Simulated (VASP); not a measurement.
# MgO (Fm-3m) in VASP: a series of runs

Runs on MgO. Level: LDA. Tasks: single point, relaxation of cell and atoms.

Program: VASP 6.6.1. These are calculated values, not measurements. Logs are shortened: lines on timing, memory, paths and dates and some standing lists are left out, and cuts for length are marked.

**1. The cell of the first run**

It takes space group Fm-3m (No. 225, cubic). Conventional cell: a = 4.159 Å, b = 4.159 Å, c = 4.159 Å, α = 90.00°, β = 90.00°, γ = 90.00°. Within 2.8 Å of Mg (site symmetry m-3m) lie 6 O at 2.08 Å. O (site symmetry m-3m) has 6 Mg at 2.08 Å within 2.8 Å.

**2. Single point, LDA**

Input file INCAR:

```
SYSTEM = MgO
PREC = Accurate
ENCUT = 600
EDIFF = 1E-6
ISMEAR = -1
SIGMA = 0.05
LREAL = .False.
LASPH = .True.
NELM = 120
ALGO = Normal
ISIF = 2
LWAVE = .False.
LCHARG = .False.
GGA = CA
NBANDS = 15
GGA_COMPAT = .False.
```

Input file KPOINTS:

```
Automatic mesh
0
Gamma
  14 14 14
  0 0 0
```

Input file POSCAR:

```
MgO
1.0
    2.0795922154      2.0795922154      0.0000000000
   -2.0795922154      2.0795922154      0.0000000000
    0.0000000000      2.0795922154      2.0795922154
Mg O
1 1
Direct
    0.0000000000      0.0000000000      0.0000000000
    0.5000000000      0.5000000000      0.0000000000
```

Potentials or basis: VASP PAW LDA potentials, release 64 (Mg_sv, O).

On the command line:

```
> cat potpaw_LDA.64/Mg_sv/POTCAR potpaw_LDA.64/O/POTCAR > POTCAR
> mpirun -np 1 vasp_std > vasp.out
```

OUTCAR:

```text
SYSTEM = MgO
   PREC = Accurate
   ENCUT = 600
   EDIFF = 1E-6
   ISMEAR = -1
   LREAL = .False.
   LASPH = .True.
   NELM = 120
   ISIF = 2
   GGA = CA

 ion  position               nearest neighbor table
   1  0.000  0.000  0.000-   2 2.08   2 2.08   2 2.08   2 2.08   2 2.08   2 2.08
   2  0.500  0.500  0.000-   1 2.08   1 2.08   1 2.08   1 2.08   1 2.08   1 2.08

  LATTYP: Found a face centered cubic cell.
 ALAT       =     4.1591844308

  Lattice vectors:

 A1 = (   0.0000000000,   2.0795922154,   2.0795922154)
 A2 = (   2.0795922154,   0.0000000000,   2.0795922154)
 A3 = (   2.0795922154,   2.0795922154,   0.0000000000)

Analysis of symmetry for initial positions (statically):
=====================================================================
 Subroutine PRICEL returns:
 Original cell was already a primitive cell.

 Routine SETGRP: Setting up the symmetry group for a
 face centered cubic supercell.

 Subroutine GETGRP returns: Found 48 space group operations
 (whereof 48 operations were pure point group operations)
 out of a pool of 48 trial point group operations.

The static configuration has the point symmetry O_h .

Analysis of symmetry for dynamics (positions and initial velocities):
=====================================================================
 Subroutine PRICEL returns:
 Original cell was already a primitive cell.

 Routine SETGRP: Setting up the symmetry group for a
 face centered cubic supercell.

 Subroutine GETGRP returns: Found 48 space group operations
 (whereof 48 operations were pure point group operations)
 out of a pool of 48 trial point group operations.

The dynamic configuration has the point symmetry O_h .

 Subroutine INISYM returns: Found 48 space group operations
 (whereof 48 operations are pure point group operations),
 and found     1 'primitive' translations

----------------------------------------------------------------------------------------

                                     Primitive cell

  volume of cell :      17.9872

  direct lattice vectors                    reciprocal lattice vectors
     2.079592215  2.079592215  0.000000000     0.240431752  0.240431752 -0.240431752
    -2.079592215  2.079592215  0.000000000    -0.240431752  0.240431752 -0.240431752
     0.000000000  2.079592215  2.079592215     0.000000000  0.000000000  0.480863504

  length of vectors
     2.940987515  2.940987515  2.940987515     0.416440010  0.416440010  0.480863504

  position of ions in fractional coordinates (direct lattice)
     0.000000000  0.000000000  0.000000000
     0.500000000  0.500000000  0.000000000

  ion indices of the primitive-cell ions
   primitive index   ion index
                 1           1
                 2           2

----------------------------------------------------------------------------------------

 KPOINTS: Automatic mesh

Automatic generation of k-mesh.
 Grid dimensions read from file:
 generate k-points for:   14   14   14

 Generating k-lattice:

  Cartesian coordinates                     Fractional coordinates (reciprocal lattice)
     0.017173697  0.017173697 -0.017173697     0.071428571  0.000000000  0.000000000
    -0.017173697  0.017173697 -0.017173697     0.000000000  0.071428571  0.000000000
     0.000000000  0.000000000  0.034347393     0.000000000  0.000000000  0.071428571

  Length of vectors
     0.029745715  0.029745715  0.034347393

  Shift w.r.t. Gamma in fractional coordinates (k-lattice)
     0.000000000  0.000000000  0.000000000

 Subroutine IBZKPT returns following result:
 ===========================================

 Found    104 irreducible k-points:

 Following reciprocal coordinates:
            Coordinates               Weight
  0.000000  0.000000  0.000000      1.000000
  0.071429  0.000000  0.000000      8.000000
  0.142857  0.000000  0.000000      8.000000
  0.214286  0.000000  0.000000      8.000000
  0.285714  0.000000  0.000000      8.000000
  0.357143  0.000000  0.000000      8.000000
[... 16 lines left out ...]
  0.214286  0.142857  0.000000     24.000000
  0.285714  0.142857  0.000000     24.000000
 [... further k-points ...]
   k-points           NKPTS =    104   k-points in BZ     NKDIM =    104   number of bands    NBANDS=     15
   number of dos      NEDOS =    301   number of ions     NIONS =      2
   total plane-waves  NPLWV =  13824
   dimension x,y,z NGX =    24 NGY =   24 NGZ =   24
   dimension x,y,z NGXF=    48 NGYF=   48 NGZF=   48
   ions per type =               1   1
   NGX,Y,Z   is equivalent  to a cutoff of  13.57, 13.57, 13.57 a.u.
   NGXF,Y,Z  is equivalent  to a cutoff of  27.13, 27.13, 27.13 a.u.
 SYSTEM =  MgO
   PREC   = accura    normal or accurate (medium, high low for compatibility)
   ISTART =      0    job   : 0-new  1-cont  2-samecut
   ICHARG =      2    charge: 1-file 2-atom 10-const
   ISPIN  =      1    spin polarized calculation?
   LNONCOLLINEAR =      F non collinear calculations
   LSORBIT =      F    spin-orbit coupling
   LASPH  =      T    aspherical Exc in radial PAW
   ENCUT  =  600.0 eV  44.10 Ry    6.64 a.u.   5.87  5.87  5.87*2*pi/ulx,y,z
   NELM   =    120;   NELMIN=  2; NELMDL= -5     # of ELM steps
   EDIFF  = 0.1E-05   stopping-criterion for ELM
   LREAL  =      F    real-space projection
   EDIFFG = 0.1E-04   stopping-criterion for IOM
   NSW    =      0    number of steps for IOM
   IBRION =     -1    ionic relax: 0-MD 1-quasi-New 2-CG
   NFREE  =      0    steps in history (QN), initial steepest desc. (CG)
   ISIF   =      2    stress and relaxation
   ISYM   =      2    0-nonsym 1-usesym 2-fastsym
   POTIM  = 0.5000    time-step for ionic-motion
   TEBEG  =    0.0;   TEEND  =   0.0 temperature during run
   PSTRESS=    0.0 pullay stress
   NELECT =      16.0000    total number of electrons
   NUPDOWN=      -1.0000    fix difference up-down
   EMIN   =  10.00;   EMAX   =-10.00  energy-range for DOS
   EFERMI =   0.00;   METHOD = LEGACY
   ISMEAR =    -1;   SIGMA  =   0.05  broadening in eV -4-tet -1-fermi 0-gaus
   EFERMI_NEDOS =   21; number of points for ismear=-14 and -15
   IALGO  =     38    algorithm
   IMIX   =      4    mixing-type and parameters
     AMIX     =   0.40;   BMIX     =  1.00
     AMIX_MAG =   1.60;   BMIX_MAG =  1.00
  volume/ion in A,a.u.               =       8.99        60.69
  Fermi-wavevector in a.u.,A,eV,Ry     =   1.574442  2.975264 33.727038  2.478867
  Thomas-Fermi vector in A             =   2.675576
   LORBIT       =      0    0 simple, 1 ext, 2 COOP (PROOUT), +10 PAW based schemes
   GGA     = CA    functional components
   LHFCALC =     F    Hartree Fock is set to
   AEXX    =    0.0000 exact exchange contribution
   IVDW    =     0    specifies the selected vdW correction
   LEPSILON=     F    determine dielectric tensor
   LRPA    =     F    only Hartree local field effects (RPA)
 non-spin polarized calculation
  energy-cutoff  :      600.00
  volume of cell :       17.99
 maximum number of plane-waves:       620
   NGX = 11   NGY = 11   NGZ = 11

 number of electron      15.9999982 magnetization

 Free energy of the ion-electron system (eV)
  ---------------------------------------------------
  ext. energy  EPLUGINS =         0.00000000
  ---------------------------------------------------
  free energy    TOTEN  =       -13.24583092 eV

  energy without entropy =      -13.24583092  energy(sigma->0) =      -13.24583092

 E-fermi :   3.8125     XC(G=0): -12.1312

 val. band max:        2.8674855542   @ k =   0.0000   0.0000   0.0000
 cond. band min:       7.9249719069   @ k =   0.0000   0.0000   0.0000
 fundamental gap:      5.0574863527
 Fermi energy:         3.8124548482

 k-point     1 :       0.0000    0.0000    0.0000
  band No.  band energies     occupation
      1     -68.3473      2.00000
      2     -35.8092      2.00000
      3     -35.8092      2.00000
      4     -35.8092      2.00000
      5     -14.3202      2.00000
      6       2.8675      2.00000
      7       2.8675      2.00000
      8       2.8675      2.00000
      9       7.9250      0.00000
     10      18.5964      0.00000
     11      18.5964      0.00000
     12      18.5964      0.00000
     13      22.7254      0.00000
     14      24.4045      0.00000
     15      24.4045      0.00000

 k-point     2 :       0.0714    0.0000    0.0000
  band No.  band energies     occupation
      1     -68.3466      2.00000
      2     -35.8145      2.00000
      3     -35.8097      2.00000
      4     -35.8097      2.00000
      5     -14.2579      2.00000
      6       2.5072      2.00000
      7       2.8290      2.00000
      8       2.8290      2.00000
      9       8.2625      0.00000
     10      17.8516      0.00000
     11      18.7304      0.00000
     12      18.7304      0.00000
     13      23.7370      0.00000
     14      23.9907      0.00000
     15      23.9907      0.00000

 k-point     3 :       0.1429    0.0000    0.0000
  band No.  band energies     occupation
      1     -68.3448      2.00000
      2     -35.8293      2.00000
      3     -35.8111      2.00000
      4     -35.8111      2.00000
      5     -14.0789      2.00000
      6       1.6510      2.00000
      7       2.7232      2.00000
      8       2.7232      2.00000
      9       9.0340      0.00000
     10      16.6495      0.00000
     11      19.0756      0.00000
     12      19.0756      0.00000
     13      23.3312      0.00000
     14      23.3312      0.00000
     15      25.2418      0.00000

 k-point     4 :       0.2143    0.0000    0.0000
  band No.  band energies     occupation
      1     -68.3425      2.00000
      2     -35.8509      2.00000
      3     -35.8132      2.00000
      4     -35.8132      2.00000
      5     -13.8065      2.00000
      6       0.6214      2.00000
      7       2.5748      2.00000
      8       2.5748      2.00000
      9       9.8635      0.00000
     10      15.7375      0.00000
     11      19.4385      0.00000
     12      19.4385      0.00000
     13      23.0127      0.00000
     14      23.0127      0.00000
     15      25.3995      0.00000
[... 307 lines left out ...]
 k-point    22 :       0.1429    0.1429    0.0000
  band No.  band energies     occupation
      1     -68.3417      2.00000
      2     -35.8511      2.00000
      3     -35.8230      2.00000
      4     -35.8115      2.00000
      5     -13.7234      2.00000
      6       0.5822      2.00000
      7       2.1331      2.00000
      8       2.6037      2.00000
      9      10.2931      0.00000
     10      15.3843      0.00000
     11      19.0075      0.00000
     12      19.9974      0.00000
     13      21.5310      0.00000
     14      23.8971      0.00000
     15      27.0358      0.00000

 k-point    23 :       0.2143    0.1429    0.0000
  band No.  band energies     occupation
      1     -68.3394      2.00000
      2     -35.8683      2.00000
      3     -35.8290      2.00000
      4     -35.8136      2.00000
      5     -13.4382      2.00000
      6      -0.1448      2.00000
      7       1.7935      2.00000
      8       2.4599      2.00000
      9      11.0604      0.00000
     10      14.9570      0.00000
     11      18.6101      0.00000
     12      20.4183      0.00000
     13      21.4577      0.00000
     14      24.2160      0.00000
     15      27.2267      0.00000

 k-point    24 :       0.2857    0.1429    0.0000
  band No.  band energies     occupation
      1     -68.3372      2.00000
      2     -35.8860      2.00000
      3     -35.8327      2.00000
      4     -35.8166      2.00000
      5     -13.1423      2.00000
      6      -0.8489      2.00000
      7       1.5502      2.00000
      8       2.2998      2.00000
      9      11.5645      0.00000
     10      14.9533      0.00000
     11      18.1390      0.00000
     12      20.1266      0.00000
     13      22.5735      0.00000
     14      24.5049      0.00000
     15      26.9942      0.00000

 [... further k-points ...]

------------------------ aborting loop because EDIFF is reached ----------------------------------------

  FORCE on cell =-STRESS in cart. coord.  units (eV):
  Direction    XX          YY          ZZ          XY          YZ          ZX
  --------------------------------------------------------------------------------------
  -------------------------------------------------------------------------------------
  Total        0.0432802      0.0432802      0.0432802      0.0000000      0.0000000      0.0000000
  in kB        3.8550969      3.8550969      3.8550969      0.0000000      0.0000000      0.0000000
  external PRESSURE =       3.8550969 kB  Pullay stress =       0.0000000 kB

 VOLUME and BASIS-vectors are now :
 -----------------------------------------------------------------------------
  energy-cutoff  :      600.00
  volume of cell :       17.99
      direct lattice vectors                 reciprocal lattice vectors
     2.079592215  2.079592215  0.000000000     0.240431752  0.240431752 -0.240431752
    -2.079592215  2.079592215  0.000000000    -0.240431752  0.240431752 -0.240431752
     0.000000000  2.079592215  2.079592215     0.000000000  0.000000000  0.480863504

 POSITION                                       TOTAL-FORCE (eV/Angst)
 -----------------------------------------------------------------------------------
      0.00000      0.00000      0.00000        -0.000000      0.000000      0.000000
      0.00000      2.07959      0.00000         0.000000     -0.000000      0.000000
 -----------------------------------------------------------------------------------
    total drift:                                0.000000     -0.000000     -0.000000

  FREE ENERGIE OF THE ION-ELECTRON SYSTEM (eV)
  ---------------------------------------------------
  free  energy   TOTEN  =       -13.2458309156 eV

  energy  without entropy=      -13.2458309155  energy(sigma->0) =      -13.24583092
```

It took 28 s on 1 thread of AMD EPYC 9R45 (Zen 5), shared host; peak memory 0.11 GiB.

What came out:

```
Free energy            : -13.2458 eV
Pressure               : 0.4 GPa
Band gap on the k mesh : 5.06 eV, direct
```

Caveat: the cutoff is under 1.25 times the usual one of these potentials, so pressure, stress and relaxed cells hold a basis-set (Pulay) error.

**3. Relaxation of cell and atoms, LDA**

This run uses another cell than the first one, of 9.37 Å³/atom, 1.042 times its volume.

Input file INCAR:

```
SYSTEM = MgO
PREC     = Accurate       ! precision mode
ENCUT    = 600            ! plane-wave cutoff, eV
EDIFF    = 1E-7           ! SCF threshold, eV
ISMEAR   = -1             ! smearing method
SIGMA    = 0.05           ! smearing width, eV
LREAL    = .FALSE.        ! projectors in reciprocal space
LASPH    = .TRUE.         ! aspherical terms in the spheres
NELM     = 120            ! most SCF steps
ALGO     = Normal         ! electronic algorithm
ISIF     = 3              ! what is computed and relaxed
LWAVE    = .FALSE.        ! write WAVECAR
LCHARG   = .FALSE.        ! write CHGCAR
IBRION   = 2              ! ionic algorithm
NSW      = 100            ! ionic steps
EDIFFG   = -0.002         ! ionic threshold
GGA_COMPAT= .FALSE.      
NELMIN   = 4
```

Input file KPOINTS:

```
Automatic mesh
0
G
  14 14 14
  0 0 0
```

Input file POSCAR:

```
MgO
1.0
    2.1085000000      2.1085000000      0.0000000000
   -2.1085000000      2.1085000000      0.0000000000
    0.0000000000      2.1085000000      2.1085000000
Mg O
1 1
Direct
    0.0000000000      0.0000000000      0.0000000000
    0.5000000000      0.5000000000      0.0000000000
```

Potentials or basis: VASP PAW LDA potentials, release 64 (Mg_sv, O).

On the command line:

```
> cat potpaw_LDA.64/Mg_sv/POTCAR potpaw_LDA.64/O/POTCAR > POTCAR
> mpirun -np 1 vasp_std > vasp.out
```

It took 31 s on 1 thread of Intel Xeon Platinum 8488C (Sapphire Rapids), shared host; peak memory 0.14 GiB.

The run converged. Its results:

| Property | Result |
| --- | --- |
| Free energy | -13.2504 eV |
| Relaxed volume | 9.01 Å³/atom |
| Relaxed cell | a = 2.943 Å, b = 2.943 Å, c = 2.943 Å, α = 60.00°, β = 60.00°, γ = 90.00° |
| Space group after relaxing (to 0.05 Å) | Fm-3m (No. 225) |
| Energy gained by relaxing | 7.3 meV/atom |
| Ionic steps | 3 |
| Pressure after relaxing | 0.0 GPa |
| Band gap on the k mesh | 5.04 eV, direct |

The path:
| step | energy change (eV) | largest force (eV/Å) | pressure (GPa) | volume (Å³) |
| --- | --- | --- | --- | --- |
| 1 | 0.0000 | 0.0000 | -6.30 | 18.75 |
| 2 | -0.0127 | 0.0000 | 2.49 | 17.77 |
| 3 | -0.0147 | 0.0000 | 0.00 | 18.02 |

Final structure:
```
Mg O
1.0
     2.08090    2.08090    0.00000
    -2.08090    2.08090    0.00000
     0.00000    2.08090    2.08090
Mg O
1 1
Direct
  0.00000 0.00000 0.00000
  0.50000 0.50000 0.00000
```

Levels at points of the mesh, in eV from the valence-band top:
```tsv
k point	band 6	band 7	band 8	band 9	band 10	band 11
(0.00, 0.00, 0.00)	0.00	0.00	0.00	5.04	15.72	15.72
(0.50, 0.00, 0.00)	-4.85	-0.71	-0.71	7.96	12.83	16.37
(0.50, 0.50, 0.00)	-4.27	-1.42	-1.42	8.92	10.15	13.27
```

Caveat: the cutoff is under 1.25 times the usual one of these potentials, so pressure, stress and relaxed cells hold a basis-set (Pulay) error.

Follow-up:

There is a fault in the input of the VASP runs behind these results. With these potentials the plane-wave cutoff is too low for an accurate stress. An incomplete basis shows most in the stress, where it acts as a false pressure (Pulay stress), and so also in a relaxed cell. The usual choice for stresses is about 1.3 times the largest ENMAX.

The runs in the next table were repeated with the change shown and all else as before.

| run | change | quantity | first run | second run |
| --- | --- | --- | --- | --- |
| MgO, LDA, 14×14×14 mesh, Mg_sv, fixed geometry | ENCUT 600 → 650 | pressure (GPa) | 0.39 | 0.00 |
| MgO, LDA, 14×14×14 mesh, Mg_sv, relaxed cell | ENCUT 600 → 650 | relaxed volume per atom (Å³) | 9.01 | 8.99 |

As far as this setting goes, the second runs' values are the better ones. The other settings and the input cells are as before, and weren't tested. What the text above works out from the first values needs another look.

All runs used VASP 6.6.1, the later ones in a build with local bug fixes that don't change this comparison. The second runs took 23 s to 26 s each on one core of an Intel Xeon, on a shared host.
